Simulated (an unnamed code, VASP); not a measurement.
# Cu2O (Cuprite) in two plane-wave programs, part 3 of 3

One calculation is typed for both programs; each brings its own data sets. How far apart do they land? The cell is taken from a series of runs on this material, whose earlier steps may have relaxed, scaled, displaced or heated it; both programs get it as it stands.

VASP 6.6.1 and the unnamed code.

So far: The starting structure; the unnamed code: zone-centre phonons, LDA; VASP: zone-centre phonons, LDA.

## 3. VASP: zone-centre phonons, LDA (continued)

Level of this step: LDA, no spin polarisation; plane waves and PAW (Cu, O) (VASP).

Numbers of over 12 decimals in the logs are rounded to 6 here.

Parts of OUTCAR (step 3):

```text
ion  position               nearest neighbor table
   1  0.250  0.250  0.250-   5 1.84   6 1.84
   2  0.250  0.750  0.750-   5 1.84   6 1.84
   3  0.750  0.750  0.250-   5 1.84   6 1.84
   4  0.750  0.250  0.750-   5 1.84   6 1.84
   5  0.000  0.000  0.000-   1 1.84   2 1.84   3 1.84   4 1.84
   6  0.500  0.500  0.500-   1 1.84   2 1.84   3 1.84   4 1.84

  LATTYP: Found a simple cubic cell.
 ALAT       =     4.2600000000

 Subroutine GETGRP returns: Found 48 space group operations
 (whereof 24 operations were pure point group operations)

The static configuration has the point symmetry T_d .
 The point group associated with its full space group is O_h .

 Found     10 irreducible k-points:

   k-points           NKPTS =     10   k-points in BZ     NKDIM =     10   number of bands    NBANDS=     34

   dimension x,y,z NGX =    36 NGY =   36 NGZ =   36
   dimension x,y,z NGXF=    72 NGYF=   72 NGZF=   72

   ENCUT  =  600.0 eV  44.10 Ry    6.64 a.u.   8.51  8.51  8.51*2*pi/ulx,y,z

   NELECT =      56.0000    total number of electrons

 k-points in reciprocal lattice and weights: Automatic mesh
   0.00000000  0.00000000  0.00000000       0.016
   0.25000000  0.00000000  0.00000000       0.094
   0.50000000  0.00000000  0.00000000       0.047
   0.25000000  0.25000000  0.00000000       0.188
   0.50000000  0.25000000  0.00000000       0.188
   0.50000000  0.50000000  0.00000000       0.047
   0.25000000  0.25000000  0.25000000       0.125
   0.50000000  0.25000000  0.25000000       0.188
   0.50000000  0.50000000  0.25000000       0.094
   0.50000000  0.50000000  0.50000000       0.016

 average (electrostatic) potential at core
       1 -67.0092       2 -67.0092       3 -67.0092       4 -67.0092       5 -73.1260
       6 -73.1260

  Total       -3.5487496     -3.5487496     -3.5487496     -0.0000000     -0.0000000     -0.0000000
  in kB      -73.5456752    -73.5456752    -73.5456752     -0.0000000     -0.0000000     -0.0000000
  external PRESSURE =     -73.5456752 kB  Pullay stress =       0.0000000 kB

  energy-cutoff  :      600.00
  volume of cell :       77.31
      direct lattice vectors                 reciprocal lattice vectors
     4.260000000  0.000000000  0.000000000     0.234741784  0.000000000  0.000000000
     0.000000000  4.260000000  0.000000000     0.000000000  0.234741784  0.000000000
     0.000000000  0.000000000  4.260000000     0.000000000  0.000000000  0.234741784

 POSITION                                       TOTAL-FORCE (eV/Angst)
 -----------------------------------------------------------------------------------
      1.06500      1.06500      1.06500         0.000000     -0.000000     -0.000000
      1.06500      3.19500      3.19500        -0.000000     -0.000000      0.000000
      3.19500      3.19500      1.06500        -0.000000      0.000000     -0.000000
      3.19500      1.06500      3.19500         0.000000      0.000000     -0.000000
      0.00000      0.00000      0.00000         0.000000     -0.000000     -0.000000
      2.13000      2.13000      2.13000         0.000000     -0.000000     -0.000000
 -----------------------------------------------------------------------------------
    total drift:                                0.000000      0.000000      0.000000

 Eigenvectors and eigenvalues of the dynamical matrix
 ----------------------------------------------------

   1 f  =   18.696796 THz   117.475432 2PiTHz  623.657976 cm-1    77.323699 meV
             X         Y         Z           dx          dy          dz
      1.065000  1.065000  1.065000    -0.133077   -0.163357   -0.131154
      1.065000  3.195000  3.195000     0.114456   -0.148581   -0.116378
      3.195000  3.195000  1.065000    -0.133077   -0.163357    0.131154
      3.195000  1.065000  3.195000     0.114456   -0.148581    0.116378
      0.000000  0.000000  0.000000     0.037197    0.623137    0.000000
      2.130000  2.130000  2.130000     0.037197    0.623137    0.000000

   2 f  =   18.696796 THz   117.475432 2PiTHz  623.657976 cm-1    77.323699 meV
             X         Y         Z           dx          dy          dz
      1.065000  1.065000  1.065000    -0.123987   -0.123987   -0.156247
      1.065000  3.195000  3.195000     0.123987   -0.123987   -0.156247
      3.195000  3.195000  1.065000     0.123987    0.123987   -0.156247
      3.195000  1.065000  3.195000    -0.123987    0.123987   -0.156247
      0.000000  0.000000  0.000000     0.000000   -0.000000    0.624246
      2.130000  2.130000  2.130000     0.000000   -0.000000    0.624246

   3 f  =   18.696796 THz   117.475432 2PiTHz  623.657976 cm-1    77.323699 meV
             X         Y         Z           dx          dy          dz
      1.065000  1.065000  1.065000    -0.148581   -0.114456   -0.116378
      1.065000  3.195000  3.195000    -0.163357    0.133077    0.131154
      3.195000  3.195000  1.065000    -0.148581   -0.114456    0.116378
      3.195000  1.065000  3.195000    -0.163357    0.133077   -0.131154
      0.000000  0.000000  0.000000     0.623137   -0.037197   -0.000000
      2.130000  2.130000  2.130000     0.623137   -0.037197   -0.000000

   4 f  =   15.376103 THz    96.610905 2PiTHz  512.891589 cm-1    63.590424 meV
             X         Y         Z           dx          dy          dz
      1.065000  1.065000  1.065000    -0.000000    0.000000    0.000000
      1.065000  3.195000  3.195000    -0.000000   -0.000000   -0.000000
      3.195000  3.195000  1.065000    -0.000000   -0.000000   -0.000000
      3.195000  1.065000  3.195000    -0.000000    0.000000   -0.000000
      0.000000  0.000000  0.000000     0.067574    0.703737    0.013692
      2.130000  2.130000  2.130000    -0.067574   -0.703737   -0.013692

   5 f  =   15.376103 THz    96.610905 2PiTHz  512.891589 cm-1    63.590424 meV
             X         Y         Z           dx          dy          dz
      1.065000  1.065000  1.065000    -0.000000   -0.000000   -0.000000
      1.065000  3.195000  3.195000     0.000000   -0.000000   -0.000000
      3.195000  3.195000  1.065000     0.000000    0.000000   -0.000000
      3.195000  1.065000  3.195000    -0.000000    0.000000   -0.000000
      0.000000  0.000000  0.000000     0.014638    0.012347   -0.706847
      2.130000  2.130000  2.130000    -0.014638   -0.012347    0.706847

   6 f  =   15.376103 THz    96.610905 2PiTHz  512.891589 cm-1    63.590424 meV
             X         Y         Z           dx          dy          dz
      1.065000  1.065000  1.065000     0.000000    0.000000    0.000000
      1.065000  3.195000  3.195000     0.000000   -0.000000    0.000000
      3.195000  3.195000  1.065000     0.000000    0.000000   -0.000000
      3.195000  1.065000  3.195000     0.000000   -0.000000    0.000000
      0.000000  0.000000  0.000000    -0.703718    0.067833   -0.013389
      2.130000  2.130000  2.130000     0.703718   -0.067833    0.013389

   7 f  =   10.268566 THz    64.519301 2PiTHz  342.522483 cm-1    42.467356 meV
             X         Y         Z           dx          dy          dz
      1.065000  1.065000  1.065000     0.288675    0.288675    0.288675
      1.065000  3.195000  3.195000     0.288675   -0.288675   -0.288675
      3.195000  3.195000  1.065000    -0.288675   -0.288675    0.288675
      3.195000  1.065000  3.195000    -0.288675    0.288675   -0.288675
      0.000000  0.000000  0.000000     0.000000    0.000000    0.000000
      2.130000  2.130000  2.130000     0.000000    0.000000    0.000000

   8 f  =    4.613519 THz    28.987593 2PiTHz  153.890421 cm-1    19.079972 meV
             X         Y         Z           dx          dy          dz
      1.065000  1.065000  1.065000    -0.315859    0.213451   -0.122608
      1.065000  3.195000  3.195000     0.259454   -0.115764   -0.451823
      3.195000  3.195000  1.065000    -0.315107    0.214203    0.122737
      3.195000  1.065000  3.195000     0.258702   -0.115012    0.451952
      0.000000  0.000000  0.000000     0.116658   -0.203597   -0.000267
      2.130000  2.130000  2.130000     0.116658   -0.203597   -0.000267

   9 f  =    4.613519 THz    28.987593 2PiTHz  153.890421 cm-1    19.079972 meV
             X         Y         Z           dx          dy          dz
      1.065000  1.065000  1.065000     0.088585    0.231768    0.454987
      1.065000  3.195000  3.195000    -0.186705   -0.340925   -0.117706
      3.195000  3.195000  1.065000     0.141509    0.284692   -0.445920
      3.195000  1.065000  3.195000    -0.239629   -0.288001    0.126773
      0.000000  0.000000  0.000000     0.202935    0.116304   -0.018754
      2.130000  2.130000  2.130000     0.202935    0.116304   -0.018754

  10 f  =    4.613519 THz    28.987593 2PiTHz  153.890421 cm-1    19.079972 meV
             X         Y         Z           dx          dy          dz
      1.065000  1.065000  1.065000    -0.338903   -0.350987    0.020568
      1.065000  3.195000  3.195000     0.346835   -0.304694    0.066862
      3.195000  3.195000  1.065000     0.321174    0.309090    0.092523
      3.195000  1.065000  3.195000    -0.313242    0.355383    0.046230
      0.000000  0.000000  0.000000    -0.016404   -0.009093   -0.233900
      2.130000  2.130000  2.130000    -0.016404   -0.009093   -0.233900

  11 f  =    2.226798 THz    13.991383 2PiTHz   74.277977 cm-1     9.209291 meV
             X         Y         Z           dx          dy          dz
      1.065000  1.065000  1.065000    -0.194459    0.408098   -0.213639
      1.065000  3.195000  3.195000    -0.194459   -0.408098    0.213639
      3.195000  3.195000  1.065000     0.194459   -0.408098   -0.213639
      3.195000  1.065000  3.195000     0.194459    0.408098    0.213639
      0.000000  0.000000  0.000000    -0.000000    0.000000   -0.000000
      2.130000  2.130000  2.130000    -0.000000    0.000000   -0.000000

  12 f  =    2.226798 THz    13.991383 2PiTHz   74.277977 cm-1     9.209291 meV
             X         Y         Z           dx          dy          dz
      1.065000  1.065000  1.065000    -0.358960    0.011074    0.347886
      1.065000  3.195000  3.195000    -0.358960   -0.011074   -0.347886
      3.195000  3.195000  1.065000     0.358960   -0.011074    0.347886
      3.195000  1.065000  3.195000     0.358960    0.011074   -0.347886
      0.000000  0.000000  0.000000    -0.000000    0.000000   -0.000000
      2.130000  2.130000  2.130000    -0.000000    0.000000   -0.000000

  13 f  =    1.954625 THz    12.281271 2PiTHz   65.199273 cm-1     8.083676 meV
             X         Y         Z           dx          dy          dz
      1.065000  1.065000  1.065000     0.138701   -0.065801   -0.072900
      1.065000  3.195000  3.195000    -0.138701   -0.462746    0.324044
      3.195000  3.195000  1.065000    -0.389845    0.462746    0.072900
      3.195000  1.065000  3.195000     0.389845    0.065801   -0.324044
      0.000000  0.000000  0.000000    -0.000000    0.000000    0.000000
      2.130000  2.130000  2.130000    -0.000000    0.000000    0.000000
    [... 43 further lines ...]
      0.000000  0.000000  0.000000    -0.186820   -0.142573    0.005199
      2.130000  2.130000  2.130000    -0.186820   -0.142573    0.005199

 MACROSCOPIC STATIC DIELECTRIC TENSOR IONIC CONTRIBUTION
 ------------------------------------------------------
           1.158015     0.000000    -0.000000
          -0.000000     1.158015    -0.000000
           0.000000    -0.000000     1.158015
 ------------------------------------------------------

 ELASTIC MODULI CONTR FROM IONIC RELAXATION (kBar)
 Direction    XX          YY          ZZ          XY          YZ          ZX
 --------------------------------------------------------------------------------
 XX          -0.0000      0.0000      0.0000      0.0000     -0.0000     -0.0000
 YY           0.0000     -0.0000      0.0000     -0.0000     -0.0000      0.0000
 ZZ           0.0000      0.0000     -0.0000     -0.0000     -0.0000      0.0000
 XY           0.0000     -0.0000     -0.0000   -525.0299      0.0000     -0.0000
 YZ          -0.0000     -0.0000     -0.0000      0.0000   -525.0299     -0.0000
 ZX          -0.0000      0.0000      0.0000     -0.0000     -0.0000   -525.0299
 --------------------------------------------------------------------------------

 PIEZOELECTRIC TENSOR IONIC CONTR  for field in x, y, z        (C/m^2)
          XX          YY          ZZ          XY          YZ          ZX
  --------------------------------------------------------------------------------
  x     0.00000     0.00000    -0.00000    -0.00000     0.00000     0.00000
  y     0.00000    -0.00000     0.00000     0.00000     0.00000    -0.00000
  z     0.00000    -0.00000     0.00000    -0.00000     0.00000     0.00000
```

With a direct gap this small, the dielectric response converges slowly with the mesh, so tensor and charges are uncertain; a mesh that holds the point of the least gap tends to give too large a tensor.

## 4. Differences

Known differences besides the potentials themselves: the two LDA forms differ slightly; fixed occupations in the unnamed code, narrow Gaussian smearing in VASP; VASP's response is taken on the typed mesh, the unnamed code refines its own for the field response alone; the data sets hold 88 valence electrons in the unnamed code (on its default PAW (the set named soft_2) files) and 56 in VASP; the cutoff is 260 eV in the unnamed code and 600 eV in VASP; VASP's log shows a relativistic correction to its local exchange, the unnamed code's none; the unnamed code's log warns that its cutoff lies below the recommended one. Total energies have different zeros and are not compared.

Compared:

| quantity | unnamed code | VASP | difference |
| --- | --- | --- | --- |
| ε∞ xx | 8.94 | 11.12 | -19.61 % |
| ε∞ yy | 8.94 | 11.12 | -19.61 % |
| ε∞ zz | 8.94 | 11.12 | -19.61 % |
| Born charge of Cu1 (mean of the diagonal) (e) | 0.85 | 0.94 | -0.09 |
| Born charge of O5 (mean of the diagonal) (e) | -1.69 | -1.87 | +0.18 |
| optical mode 1 to 3 (cm⁻¹) | 99.0 | 65.2 | +51.90 % |
| optical mode 4 to 5 (cm⁻¹) | 118.9 | 74.3 | +60.07 % |
| optical mode 6 to 8 (cm⁻¹) | 164.6 | 153.9 | +6.99 % |
| optical mode 9 (cm⁻¹) | 385.3 | 342.5 | +12.49 % |
| optical mode 10 to 12 (cm⁻¹) | 568.5 | 512.9 | +10.85 % |
| optical mode 13 to 15 (cm⁻¹) | 702.5 | 623.7 | +12.64 % |

Modes are paired by rising frequency, not by their patterns, so a pair may set unlike modes beside each other; they are those without the splitting of longitudinal modes.

## 5. Outcome

```yaml
difference_in_eps_infinity_xx_zone_centre_phonons_lda: -20 %
r_m_s_difference_of_the_optical_zone_centre_modes_each_program_s_sorted_by_frequency_zone_centre_phonons_lda: 50 cm⁻¹
difference_in_optical_mode_4_to_5_zone_centre_phonons_lda: +60.1 %
```

**Reading.** The difference in ε∞ xx is -20 % (zone-centre phonons, LDA), beyond the 5 % picked in this series as the mark of a large difference. The data sets hold unlike numbers of valence electrons (88 in the unnamed code and 56 in VASP), so part of the differences may come from the potentials. By the marks of this series, far apart in the zone-centre phonons, LDA pair: the difference in ε∞ xx, -20 % and the r.m.s. difference of the optical zone-centre modes, each program's sorted by frequency, 50 cm⁻¹. Among the rows given in per cent, the largest difference of the zone-centre phonons, LDA pair is in optical mode 4 to 5, +60.1 %. What causes the difference of the zone-centre phonons, LDA pair stays open here; the unnamed code's own log doubts the convergence of this run. How closely two codes agree says nothing of how well the functional describes the real material.

Measured cost of the runs behind these results (LDA, Cu2O, 6 atoms, k-mesh 4×4×4), on shared hosts:

| program | run | cutoff | hardware | wall time |
| --- | --- | --- | --- | --- |
| VASP | DFPT phonons and dielectric response | 600 eV | 2 MPI ranks of Intel Xeon Platinum 8259CL at 2.50GHz (Skylake/Cascade Lake) | not given |
| unnamed code | DFPT phonons | 260 eV | 8 threads of AMD EPYC 9R14 (Zen 4) | 15 s |

## Rerun: too coarse a k mesh for the dielectric tensor

The dielectric tensor of VASP's phonon run of Cu2O at LDA comes from a 4×4×4 mesh. It converges far more slowly with the k mesh than the energy does, because the transitions with the least energy weigh most and often lie in a small part of the zone. VASP doesn't warn of that, so only denser meshes can show it.

The rerun has a denser mesh (without the modes, to save time). Changes to INCAR:

```diff
-IBRION = 8
```

KPOINTS:

```
Automatic mesh
0
Gamma
16 16 16
0 0 0
```

VASP rounds the bands to 40 for these ranks. Before and after:

| run | k mesh | ε∞ xx | Born charge xx of the first O (e) |
| --- | --- | --- | --- |
| first run | 4×4×4 | 11.122 | -1.870 |
| the same again | 4×4×4 | 11.122 | -1.870 |
| test | 6×6×6 | 9.496 | -1.688 |
| test | 8×8×8 | 9.123 | -1.650 |
| test | 12×12×12 | 8.951 | -1.635 |
| rerun | 16×16×16 | 8.924 | -1.633 |

The last step of the series changes these results by at most 0.027 in ε∞ and 0.002 e, which is about how well the rerun is converged in this setting. The first run was on 2 MPI ranks of Intel Xeon Platinum 8259CL at 2.50GHz (Skylake/Cascade Lake), shared host. The new runs used another build of VASP 6.6.1, on 16 MPI ranks of AMD EPYC (Zen 4) in a virtual machine, shared host.

ε∞ xx goes from 11.122 to 8.924 (-19.8 %) and the Born charge xx of the first O goes from -1.870 to -1.633 e (-12.7 %). The new values replace the first ones. The other numbers above are still those of the first settings.

Beside the unnamed code, whose run is unchanged and keeps its own mesh (differences are the unnamed code less VASP):

| quantity | unnamed code | VASP, first | VASP, rerun | difference, first | difference, rerun |
| --- | --- | --- | --- | --- | --- |
| ε∞ xx | 8.941 | 11.122 | 8.924 | -2.181 | +0.017 |
| mean Born charge of the first Cu (e) | 0.846 | 0.935 | 0.817 | -0.089 | +0.029 |
| mean Born charge of the first O (e) | -1.692 | -1.870 | -1.633 | +0.178 | -0.059 |

The rerun lies closer to the unnamed code in every row, so VASP's set-up was at least part of the first difference there.

[Lines on the potential files, build, host, timing and source positions are cut from VASP's logs without a mark.]

[Logs are printed without paths, hosts, clocks, repeated set-up lines and the standing remarks that a program may print on its own settings, such as how far it seeks lower states.]

[Hosts, paths, dates, database ids (printed as entryN), source tags and the programs' standing remarks are cut or masked in the printed files.]

[VASP runs that did not converge can be left out without a line of their own.]
